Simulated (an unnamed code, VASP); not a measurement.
# HfO2 in two plane-wave programs, part 2 of 3

One calculation is typed for both programs; each brings its own data sets. How far apart do they land? The cell is taken from a series of runs on this material, whose earlier steps may have relaxed, scaled, displaced or heated it; both programs get it as it stands.

VASP 6.6.1 and the unnamed code.

So far: The structure; the unnamed code: zone-centre phonons, PBE, pair 1.

## 3. VASP: zone-centre phonons, PBE, pair 1

Level of this step: PBE; plane waves and PAW (Hf_pv, O) (VASP).

The same cell, functional and mesh now go to VASP, with its own data sets.

Lines of VASP's logs that name or quote its potential files are left out.

INCAR reads:

```
SYSTEM = HfO2
PREC = Accurate
ENCUT = 600
EDIFF = 1E-08
NELM = 120
ISMEAR = 0
SIGMA = 0.01
LREAL = .FALSE.
ALGO = Normal
GGA = PE
NBANDS = 17
LASPH = .TRUE.
LORBIT = 11
LWAVE = .FALSE.
LCHARG = .FALSE.
ISIF = 2
LDIPOL = .TRUE.
IDIPOL = 3
DIPOL = 0.5 0.5 0.348
LVHAR = .TRUE.
IBRION = 8
GGA_COMPAT = .FALSE.
EFERMI = MIDGAP
NELMDL = -8
KPAR = 2
```

POSCAR reads:

```
HfO2
1.0
    3.1181450886      0.0000000000      0.0000000000
   -1.5590725443      2.6733889308      0.0000000000
    0.0000000000      0.0000000000     28.7000000000
Hf O
1 2
Direct
    0.3330526337      0.6661052675      0.3484320557
    0.6668070164      0.3336140329      0.3891180121
    0.6668070164      0.3336140329      0.3077460993
```

KPOINTS reads:

```
Automatic mesh
0
Gamma
12 12 1
0 0 0
```

Potentials, in the order of the species: Hf_pv and O (PBE family, release 64).

Started as:

```sh
$ mpirun -np 2 vasp_std
```

Numbers of over 12 decimals in the logs are rounded to 6 here.

Output:

```text
[banner, memory and clock lines left out]
running    2 mpi-ranks, on    1 nodes
 distrk:  each k-point on    1 cores,    2 groups
 distr:  one band on    1 cores,    1 groups

 POSCAR found type information on POSCAR HfO
 POSCAR found :  2 types and       3 ions
 LDA part: xc-table for (Slater+PW92), standard interpolation
 POSCAR, INCAR and KPOINTS ok, starting setup
 FFT: planning ... GRIDC
 FFT: planning ... GRID_SOFT
 FFT: planning ... GRID
 WAVECAR not read
 entering main loop
       N       E                     dE             d eps       ncg     rms          rms(c)
DAV:   1     0.151278252703E+03    0.15128E+03   -0.10884E+04  1806   0.107E+03
DAV:   2    -0.133385899303E+02   -0.16462E+03   -0.15807E+03  2027   0.225E+02
DAV:   3    -0.332958671337E+02   -0.19957E+02   -0.19891E+02  1828   0.829E+01
DAV:   4    -0.336521728711E+02   -0.35631E+00   -0.35526E+00  2236   0.119E+01
DAV:   5    -0.336552714007E+02   -0.30985E-02   -0.30964E-02  1975   0.110E+00
DAV:   6    -0.336553418400E+02   -0.70439E-04   -0.70418E-04  2184   0.157E-01
DAV:   7    -0.336553443630E+02   -0.25230E-05   -0.25223E-05  2043   0.272E-02
DAV:   8    -0.336553444706E+02   -0.10759E-06   -0.10750E-06  2204   0.536E-03    0.501E+01
DAV:   9    -0.284214562153E+02    0.52339E+01   -0.26051E+01  1632   0.350E+01    0.472E+01
DAV:  10    -0.281957467724E+02    0.22571E+00   -0.17491E+00  1733   0.967E+00    0.319E+01
DAV:  11    -0.281637750050E+02    0.31972E-01   -0.33436E-01  1823   0.505E+00    0.721E+00
DAV:  12    -0.281443239975E+02    0.19451E-01   -0.46785E-02  1686   0.165E+00    0.157E+00
DAV:  13    -0.281442098405E+02    0.11416E-03   -0.35421E-03  2124   0.433E-01    0.539E-01
DAV:  14    -0.281442041228E+02    0.57176E-05   -0.92814E-05  1959   0.731E-02    0.212E-01
[...]
DAV:  23    -0.281445751775E+02   -0.53645E-05   -0.20450E-07  1998   0.108E-03    0.304E-04
DAV:  24    -0.281445770158E+02   -0.18383E-05   -0.28753E-08  1855   0.455E-04    0.188E-04
DAV:  25    -0.281445776749E+02   -0.65916E-06   -0.46544E-09  1775   0.233E-04    0.979E-05
DAV:  26    -0.281445780319E+02   -0.35694E-06   -0.53667E-09  1660   0.200E-04    0.572E-05
DAV:  27    -0.281445780850E+02   -0.53102E-07    0.11225E-10  1511   0.752E-05    0.182E-05
DAV:  28    -0.281445780957E+02   -0.10667E-07    0.35125E-10  1042   0.312E-05    0.230E-05
DAV:  29    -0.281445781080E+02   -0.12385E-07    0.34313E-10  1217   0.342E-05    0.140E-06
DAV:  30    -0.281445781100E+02   -0.19775E-08    0.37280E-10  1070   0.137E-05
   1 F= -.28144578E+02 E0= -.28144578E+02  d E =0.000000E+00
 Linear response reoptimize wavefunctions to high precision
DAV:   1    -0.281445781091E+02    0.95633E-09    0.37489E-10  1212   0.745E-06
DAV:   2    -0.281445781090E+02    0.30923E-10    0.38025E-10   857   0.174E-06
 Linear response DOF=           6
 Linear response progress:
  Degree of freedom:   1/  6
       N       E                     dE             d eps       ncg     rms          rms(c)
RMM:   1    -0.217215599280E+00   -0.21722E+00    0.28029E+00  2944   0.103E+01
RMM:   2    -0.210020493131E+00    0.71951E-02   -0.26282E-02  3923   0.119E+00    0.107E+00
RMM:   3    -0.209622897208E+00    0.39760E-03   -0.68067E-04  4751   0.180E-01    0.605E-01
RMM:   4    -0.208871298557E+00    0.75160E-03   -0.16282E-04  5252   0.990E-02    0.188E-01
RMM:   5    -0.208649545027E+00    0.22175E-03   -0.16636E-04  5316   0.329E-02    0.237E-02
RMM:   6    -0.208654180222E+00   -0.46352E-05   -0.40642E-05  5227   0.115E-02    0.215E-02
RMM:   7    -0.208649449547E+00    0.47307E-05   -0.13981E-05  5770   0.304E-03    0.189E-02
RMM:   8    -0.208636327137E+00    0.13122E-04   -0.33683E-07  5089   0.234E-03    0.877E-03
RMM:   9    -0.208639417244E+00   -0.30901E-05   -0.10492E-05  5254   0.827E-04    0.191E-03
RMM:  10    -0.208638998208E+00    0.41904E-06   -0.16079E-06  5808   0.303E-04    0.100E-03
RMM:  11    -0.208638989096E+00    0.91126E-08   -0.10219E-06  5409   0.137E-04    0.193E-04
RMM:  12    -0.208639068748E+00   -0.79652E-07   -0.59721E-07  5588   0.695E-05    0.115E-04
RMM:  13    -0.208639071618E+00   -0.28706E-08   -0.18485E-07  5610   0.405E-05    0.549E-05
RMM:  14    -0.208639084605E+00   -0.12987E-07   -0.11887E-07  5346   0.298E-05    0.372E-05
[...]
RMM:   7    -0.208032692446E+00    0.21448E-05    0.39669E-06  3342   0.315E-03    0.179E-02
RMM:   8    -0.208030304564E+00    0.23879E-05   -0.41437E-06  3106   0.107E-03    0.109E-02
RMM:   9    -0.208023851039E+00    0.64535E-05   -0.36606E-09  3002   0.120E-03    0.183E-03
RMM:  10    -0.208024355298E+00   -0.50426E-06   -0.13109E-06  3190   0.315E-04    0.372E-04
RMM:  11    -0.208024270491E+00    0.84807E-07   -0.71587E-08  3236   0.145E-04    0.315E-05
RMM:  12    -0.208024276380E+00   -0.58895E-08   -0.22712E-07  3244   0.713E-05    0.765E-05
RMM:  13    -0.208024299100E+00   -0.22720E-07   -0.18818E-07  3351   0.426E-05    0.109E-05
RMM:  14    -0.208024315415E+00   -0.16314E-07   -0.13579E-07  3028   0.316E-05    0.734E-06
RMM:  15    -0.208024329296E+00   -0.13881E-07   -0.95033E-08  2867   0.290E-05    0.149E-05
RMM:  16    -0.208024325149E+00    0.41466E-08   -0.71003E-08  2842   0.241E-05    0.713E-06
 first order change of Fermi-energy   0.52650E+00
 force on displaced ion       1 direction 2 :   0.000 -13.308   0.000
[...]
RMM:  22    -0.287217467850E+00   -0.11099E-07   -0.12070E-06  2845   0.457E-05    0.299E-06
RMM:  23    -0.287217466241E+00    0.16091E-08   -0.65241E-07  2797   0.352E-05    0.255E-06
RMM:  24    -0.287217525925E+00   -0.59684E-07   -0.50274E-07  2719   0.306E-05    0.193E-06
RMM:  25    -0.287217612167E+00   -0.86241E-07   -0.34191E-07  2833   0.315E-05    0.103E-06
RMM:  26    -0.287217628580E+00   -0.16413E-07   -0.68889E-08  2623   0.282E-05    0.114E-06
RMM:  27    -0.287217647514E+00   -0.18934E-07    0.12821E-09  2536   0.284E-05    0.663E-07
RMM:  28    -0.287217654551E+00   -0.70367E-08    0.63305E-08  2423   0.281E-05    0.232E-07
 first order change of Fermi-energy   0.89917E-01
 force on displaced ion       1 direction 3 :  -0.000   0.001 -34.818
 Linear response progress:
  Degree of freedom:   4/  6
       N       E                     dE             d eps       ncg     rms          rms(c)
RMM:   1    -0.360405895234E+00   -0.36041E+00    0.30695E-01  5807   0.384E+00
RMM:   2    -0.357498578689E+00    0.29073E-02   -0.83528E-03  3831   0.625E-01    0.615E-01
RMM:   3    -0.358818195058E+00   -0.13196E-02   -0.73090E-04  3833   0.180E-01    0.368E-01
[... 10 lines left out ...]
RMM:  14    -0.360785175710E+00   -0.24520E-07    0.34285E-08  4742   0.420E-05    0.170E-05
RMM:  15    -0.360785191923E+00   -0.16212E-07    0.32338E-08  4580   0.401E-05    0.140E-06
RMM:  16    -0.360785190301E+00    0.16220E-08    0.36791E-08  3696   0.387E-05    0.690E-07
 first order change of Fermi-energy   0.82876E-04
 force on displaced ion       2 direction 1 :  -2.402   0.049  -0.003
 Linear response progress:
  Degree of freedom:   5/  6
       N       E                     dE             d eps       ncg     rms          rms(c)
RMM:   1    -0.361252761787E+00   -0.36125E+00    0.29555E-01  3329   0.384E+00
RMM:   2    -0.357335473286E+00    0.39173E-02   -0.87536E-03  2220   0.636E-01    0.615E-01
RMM:   3    -0.358664723705E+00   -0.13293E-02   -0.76383E-04  2251   0.181E-01    0.369E-01
[... 3 lines left out ...]
RMM:   7    -0.360634032785E+00   -0.24714E-05   -0.47860E-07  2605   0.359E-03    0.784E-03
RMM:   8    -0.360635243694E+00   -0.12109E-05   -0.13370E-07  2670   0.187E-03    0.423E-03
RMM:   9    -0.360636412700E+00   -0.11690E-05    0.67397E-09  2599   0.748E-04    0.126E-03
RMM:  10    -0.360638726378E+00   -0.23137E-05   -0.20713E-09  2744   0.462E-04    0.620E-04
RMM:  11    -0.360639186959E+00   -0.46058E-06    0.10509E-08  2830   0.111E-04    0.164E-04
RMM:  12    -0.360638777675E+00    0.40928E-06    0.48169E-08  2473   0.779E-05    0.509E-05
RMM:  13    -0.360638860447E+00   -0.82771E-07    0.76154E-08  2652   0.533E-05    0.252E-05
RMM:  14    -0.360638879461E+00   -0.19014E-07    0.10457E-07  2819   0.421E-05    0.666E-06
RMM:  15    -0.360638869611E+00    0.98498E-08    0.18230E-08  2684   0.385E-05    0.355E-06
 first order change of Fermi-energy  -0.30516E+00
 force on displaced ion       2 direction 2 :  -0.000  -2.444  -0.194
 Linear response progress:
  Degree of freedom:   6/  6
       N       E                     dE             d eps       ncg     rms          rms(c)
RMM:   1    -0.418051528093E+00   -0.41805E+00    0.23486E-01  3566   0.406E+00
RMM:   2    -0.390530873873E+00    0.27521E-01   -0.12976E-02  2392   0.790E-01    0.781E-01
RMM:   3    -0.390936362330E+00   -0.40549E-03   -0.75513E-03  2216   0.469E-01    0.501E-01
RMM:   4    -0.391120732653E+00   -0.18437E-03   -0.40505E-03  2226   0.356E-01    0.308E-01
RMM:   5    -0.391457020129E+00   -0.33629E-03   -0.92377E-04  2282   0.171E-01    0.398E-02
RMM:   6    -0.391328980900E+00    0.12804E-03   -0.27060E-05  2448   0.304E-02    0.351E-02
RMM:   7    -0.391337833143E+00   -0.88522E-05   -0.25719E-06  2515   0.139E-02    0.110E-02
RMM:   8    -0.391346129637E+00   -0.82965E-05    0.11911E-07  2544   0.372E-03    0.572E-03
RMM:   9    -0.391361618445E+00   -0.15489E-04   -0.19709E-07  2558   0.279E-03    0.237E-03
RMM:  10    -0.391382073473E+00   -0.20455E-04   -0.46845E-07  2721   0.266E-03    0.104E-03
RMM:  11    -0.391389063996E+00   -0.69905E-05   -0.34569E-08  2759   0.124E-03    0.784E-04
RMM:  12    -0.391393350636E+00   -0.42866E-05    0.25667E-10  2773   0.179E-03    0.888E-04
RMM:  13    -0.391390802501E+00    0.25481E-05    0.10784E-06  2817   0.813E-04    0.469E-04
RMM:  14    -0.391387666853E+00    0.31356E-05    0.40058E-07  2798   0.413E-04    0.282E-04
[...]
RMM:  18    -0.391382411412E+00    0.54683E-06    0.34809E-07  2688   0.992E-05    0.105E-05
RMM:  19    -0.391382321637E+00    0.89775E-07    0.45613E-07  2715   0.674E-05    0.366E-06
RMM:  20    -0.391382283006E+00    0.38631E-07    0.31635E-07  2668   0.609E-05    0.695E-06
RMM:  21    -0.391382320810E+00   -0.37804E-07    0.18991E-07  2609   0.448E-05    0.322E-06
RMM:  22    -0.391382370965E+00   -0.50155E-07    0.10333E-07  2611   0.422E-05    0.111E-06
RMM:  23    -0.391382400961E+00   -0.29996E-07    0.13571E-07  2459   0.377E-05    0.424E-07
RMM:  24    -0.391382418967E+00   -0.18005E-07    0.13994E-07  2501   0.363E-05    0.208E-07
RMM:  25    -0.391382425622E+00   -0.66554E-08    0.13498E-07  2158   0.354E-05    0.980E-08
 first order change of Fermi-energy  -0.23503E+01
 force on displaced ion       2 direction 3 :  -0.000  -0.221 -19.468
 Linear response finished
```

Hardware: 2 MPI ranks of AMD EPYC 7R43 (Zen 3), shared host.

Parts of OUTCAR (step 3):

```text
ion  position               nearest neighbor table
   1  0.333  0.666  0.348-   2 2.13   3 2.13   2 2.14   2 2.14   3 2.14   3 2.14
   2  0.667  0.334  0.389-   1 2.13   1 2.14   1 2.14
   3  0.667  0.334  0.308-   1 2.13   1 2.14   1 2.14

  LATTYP: Found a base centered orthorhombic cell.
 ALAT       =     3.1181450886
 B/A-ratio  =     1.7147302995
 C/A-ratio  =     9.2041900503

 Subroutine GETGRP returns: Found  4 space group operations
 (whereof  2 operations were pure point group operations)

The static configuration has the point symmetry C_1h.
 The point group associated with its full space group is C_2v.

 Found     43 irreducible k-points:

   k-points           NKPTS =     43   k-points in BZ     NKDIM =     43   number of bands    NBANDS=     17

   dimension x,y,z NGX =    28 NGY =   28 NGZ =  240
   dimension x,y,z NGXF=    56 NGYF=   56 NGZF=  480

   ENCUT  =  600.0 eV  44.10 Ry    6.64 a.u.   6.23  6.18 57.32*2*pi/ulx,y,z

   NELECT =      22.0000    total number of electrons

 k-points in reciprocal lattice and weights: Automatic mesh
   0.00000000  0.00000000  0.00000000       0.007
   0.08333333  0.00000000  0.00000000       0.028
   0.16666667  0.00000000  0.00000000       0.028
   0.25000000  0.00000000  0.00000000       0.028
   0.33333333  0.00000000  0.00000000       0.028
   0.41666667 -0.00000000  0.00000000       0.028
   0.50000000  0.00000000  0.00000000       0.014
   0.00000000  0.08333333  0.00000000       0.014
   0.08333333  0.08333333  0.00000000       0.028
[...]
0.16666667  0.41666667  0.00000000       0.014
   0.00000000  0.50000000  0.00000000       0.007

 dipolmoment           0.000000      0.000000     -0.000000 electrons x Angstroem

 average (electrostatic) potential at core
       1 -48.0397       2 -80.3032       3 -80.3032

  Total       -0.1415931      0.3252949     -0.4541291      0.0000000      0.0000000      0.0000000
  in kB       -0.9482271      2.1784496     -3.0412322      0.0000000      0.0000000      0.0000000
  external PRESSURE =      -0.6036699 kB  Pullay stress =       0.0000000 kB

  energy-cutoff  :      600.00
  volume of cell :      239.24
      direct lattice vectors                 reciprocal lattice vectors
     3.118145089  0.000000000  0.000000000     0.320703486  0.187028529  0.000000000
    -1.559072544  2.673388931  0.000000000     0.000000000  0.374057059  0.000000000
     0.000000000  0.000000000 28.700000000     0.000000000  0.000000000  0.034843206

 POSITION                                       TOTAL-FORCE (eV/Angst)
 -----------------------------------------------------------------------------------
     -0.00000      1.78076     10.00000         0.000000      0.002945      0.000000
      1.55907      0.89188     11.16769         0.000000     -0.001473     -0.158680
      1.55907      0.89188      8.83231         0.000000     -0.001473      0.158680
 -----------------------------------------------------------------------------------
    total drift:                                0.000001      0.000118     -0.000140

 Eigenvectors and eigenvalues of the dynamical matrix
 ----------------------------------------------------

   1 f  =   20.453980 THz   128.516145 2PiTHz  682.271323 cm-1    84.590825 meV
             X         Y         Z           dx          dy          dz
     -0.000000  1.780758 10.000000     0.000000    0.003241   -0.000000
      1.559073  0.891880 11.167687    -0.000000   -0.005607   -0.707081
      1.559073  0.891880  8.832313    -0.000000   -0.005607    0.707081

   2 f  =   15.024141 THz    94.399464 2PiTHz  501.151408 cm-1    62.134828 meV
             X         Y         Z           dx          dy          dz
     -0.000000  1.780758 10.000000     0.000000   -0.000000    0.465505
      1.559073  0.891880 11.167687    -0.000000   -0.011401   -0.625718
      1.559073  0.891880  8.832313    -0.000000    0.011401   -0.625718

   3 f  =   10.951152 THz    68.808118 2PiTHz  365.291112 cm-1    45.290305 meV
             X         Y         Z           dx          dy          dz
     -0.000000  1.780758 10.000000    -0.000000   -0.389747   -0.000000
      1.559073  0.891880 11.167687     0.000000    0.651162   -0.006057
      1.559073  0.891880  8.832313     0.000000    0.651162    0.006057

   4 f  =   10.896193 THz    68.462801 2PiTHz  363.457880 cm-1    45.063014 meV
             X         Y         Z           dx          dy          dz
     -0.000000  1.780758 10.000000    -0.389911    0.000000   -0.000000
      1.559073  0.891880 11.167687     0.651141   -0.000000   -0.000000
      1.559073  0.891880  8.832313     0.651141   -0.000000   -0.000000

   5 f/i=    0.000069 THz     0.000435 2PiTHz    0.002307 cm-1     0.000286 meV
             X         Y         Z           dx          dy          dz
     -0.000000  1.780758 10.000000     0.920852    0.000000   -0.000000
      1.559073  0.891880 11.167687     0.275709    0.000000   -0.000000
      1.559073  0.891880  8.832313     0.275709    0.000000    0.000000

   6 f/i=    0.002789 THz     0.017524 2PiTHz    0.093034 cm-1     0.011535 meV
             X         Y         Z           dx          dy          dz
     -0.000000  1.780758 10.000000     0.000000   -0.920916    0.000000
      1.559073  0.891880 11.167687     0.000000   -0.275603    0.000075
      1.559073  0.891880  8.832313     0.000000   -0.275603   -0.000075

   7 f/i=    1.252454 THz     7.869403 2PiTHz   41.777381 cm-1     5.179733 meV
             X         Y         Z           dx          dy          dz
     -0.000000  1.780758 10.000000     0.000000    0.000000    0.884835
      1.559073  0.891880 11.167687     0.000000    0.021407    0.328748
      1.559073  0.891880  8.832313     0.000000   -0.021407    0.328748

   8 f/i=    5.211515 THz    32.744914 2PiTHz  173.837425 cm-1    21.553084 meV
             X         Y         Z           dx          dy          dz
     -0.000000  1.780758 10.000000    -0.000000   -0.000000   -0.019294
      1.559073  0.891880 11.167687     0.000000    0.706691   -0.020053
      1.559073  0.891880  8.832313    -0.000000   -0.706691   -0.020053

   9 f/i=    5.224186 THz    32.824530 2PiTHz  174.260092 cm-1    21.605488 meV
             X         Y         Z           dx          dy          dz
     -0.000000  1.780758 10.000000     0.000000   -0.000000   -0.000000
      1.559073  0.891880 11.167687    -0.707107    0.000000   -0.000000
      1.559073  0.891880  8.832313     0.707107   -0.000000   -0.000000

 ELASTIC MODULI CONTR FROM IONIC RELAXATION (kBar)
 Direction    XX          YY          ZZ          XY          YZ          ZX
 --------------------------------------------------------------------------------
 XX         -23.2675    -19.7293   -105.3874      0.0000      0.0000      0.0000
 YY         -19.7293    -25.4189   -105.9962     -0.0000      0.0000      0.0000
 ZZ        -105.3874   -105.9962   -509.1829      0.0000      0.0000      0.0000
 XY           0.0000     -0.0000      0.0000     -2.1524      0.0000     -0.0000
 YZ           0.0000      0.0000      0.0000      0.0000     -0.0421      0.0000
 ZX           0.0000      0.0000      0.0000     -0.0000      0.0000      0.0000
 --------------------------------------------------------------------------------

 vacuum level on the upper side and lower side of the slab         1.676         1.676
```

The gap is read on the k-mesh alone, so it is an upper bound where the band edges lie off the mesh. Energies printed during the response cycles are not total energies of the cell. Harder data sets than Hf_pv exist (the GW ones), and pressures, volumes and forces can shift noticeably with them.

## 4. Side by side

Known differences besides the potentials themselves: fixed occupations in the unnamed code, narrow Gaussian smearing in VASP; the unnamed code cuts the interaction across the vacuum, VASP repeats the sheet with a dipole correction (LDIPOL); the data sets hold 38 valence electrons in the unnamed code (on its PAW soft_1 files) and 22 in VASP; the cutoff is 420 eV in the unnamed code and 600 eV in VASP. Total energies have different zeros and are not compared.

Compared:

| quantity | unnamed code | VASP | difference |
| --- | --- | --- | --- |
| frequency 8 of the sorted lists (cm⁻¹) | 545.8 | 501.2 | +44.7 |

That frequency is where the two lists differ most. Here are all the zone-centre modes by rising frequency (cm⁻¹; imaginary ones negative). Three are rigid translations and should lie at zero:

| program | modes |
| --- | --- |
| unnamed code | -166.7, -166.6, 0.0, 0.0, 0.0, 368.6, 370.1, 545.8, 683.2 |
| VASP | -174.3, -173.8, -41.8, -0.1, 0.0, 363.5, 365.3, 501.2, 682.3 |

Not compared: the zone-centre modes one by one (VASP has an acoustic mode far from zero). Where the cell holds vacuum, a pressure given here is an average over it and none of the material.

## Going back: the dipole correction in a response run

The input of VASP's phonon run in step 3 combines linear response (IBRION = 8) with the dipole correction (LDIPOL). VASP doesn't warn of that, but in this version the combination can spoil the modes that move atoms along the normal. The modes show it: a free slab can be moved in any direction at no cost, so three of them must be zero, yet only two lie within 10 cm⁻¹ of zero.

The rerun leaves the dipole correction out. Changes to INCAR:

```diff
-LDIPOL = .TRUE.
-IDIPOL = 3
-DIPOL = 0.5 0.5 0.348
-LVHAR = .TRUE.
-KPAR = 2
+KPAR = 8
```

KPAR shares the k points among the ranks. The runs side by side:

| run | LDIPOL |
| --- | --- |
| first run | on |
| rerun | off |
| finite displacements | on |

The modes in cm⁻¹, with imaginary ones negative and each column sorted, so that a row need not be the same vibration throughout:

| no. | first run | rerun | finite displacements | unnamed code, unchanged |
| --- | --- | --- | --- | --- |
| 1 | -174.3 | -174.3 | -174.0 | -166.7 |
| 2 | -173.8 | -173.7 | -173.6 | -166.6 |
| 3 | -41.8 | -0.1 | 0.0 | 0.0 |
| 4 | -0.1 | 0.0 | 0.0 | 0.0 |
| 5 | 0.0 | 0.0 | 0.0 | 0.0 |
| 6 | 363.5 | 363.5 | 363.5 | 368.6 |
| 7 | 365.3 | 365.3 | 365.2 | 370.1 |
| 8 | 501.2 | 538.4 | 543.7 | 545.8 |
| 9 | 682.3 | 681.6 | 681.7 | 683.2 |

Finite displacements (IBRION = 6) are an independent check, and do work with the dipole correction. Row by row, the rerun and that check differ by at most 5.4 cm⁻¹. Differences are taken before rounding. The first run was on 2 MPI ranks of AMD EPYC 7R43 (Zen 3), shared host. The new runs used another build of VASP 6.6.1, on 8 MPI ranks of AMD EPYC (Zen 3) in a virtual machine, shared host.

Row by row, the first run and the rerun differ most at no. 3 (-41.8 against -0.1 cm⁻¹) and no. 8 (501.2 against 538.4 cm⁻¹). Row by row, the rerun and the unnamed code differ most at no. 1 (-174.3 against -166.7 cm⁻¹) and no. 8 (538.4 against 545.8 cm⁻¹). These values supersede the first ones. Other numbers and conclusions above still rest on the first settings, and may be off too.

[end of part 2 of 3]

[Lines on the potential files, build, host, timing and source positions are cut from VASP's logs without a mark.]

[Logs are printed without paths, hosts, clocks, repeated set-up lines and the standing remarks that a program may print on its own settings, such as how far it seeks lower states.]

[Hosts, paths, dates, database ids (printed as entryN), source tags and the programs' standing remarks are cut or masked in the printed files.]

[VASP runs that did not converge can be left out without a line of their own.]
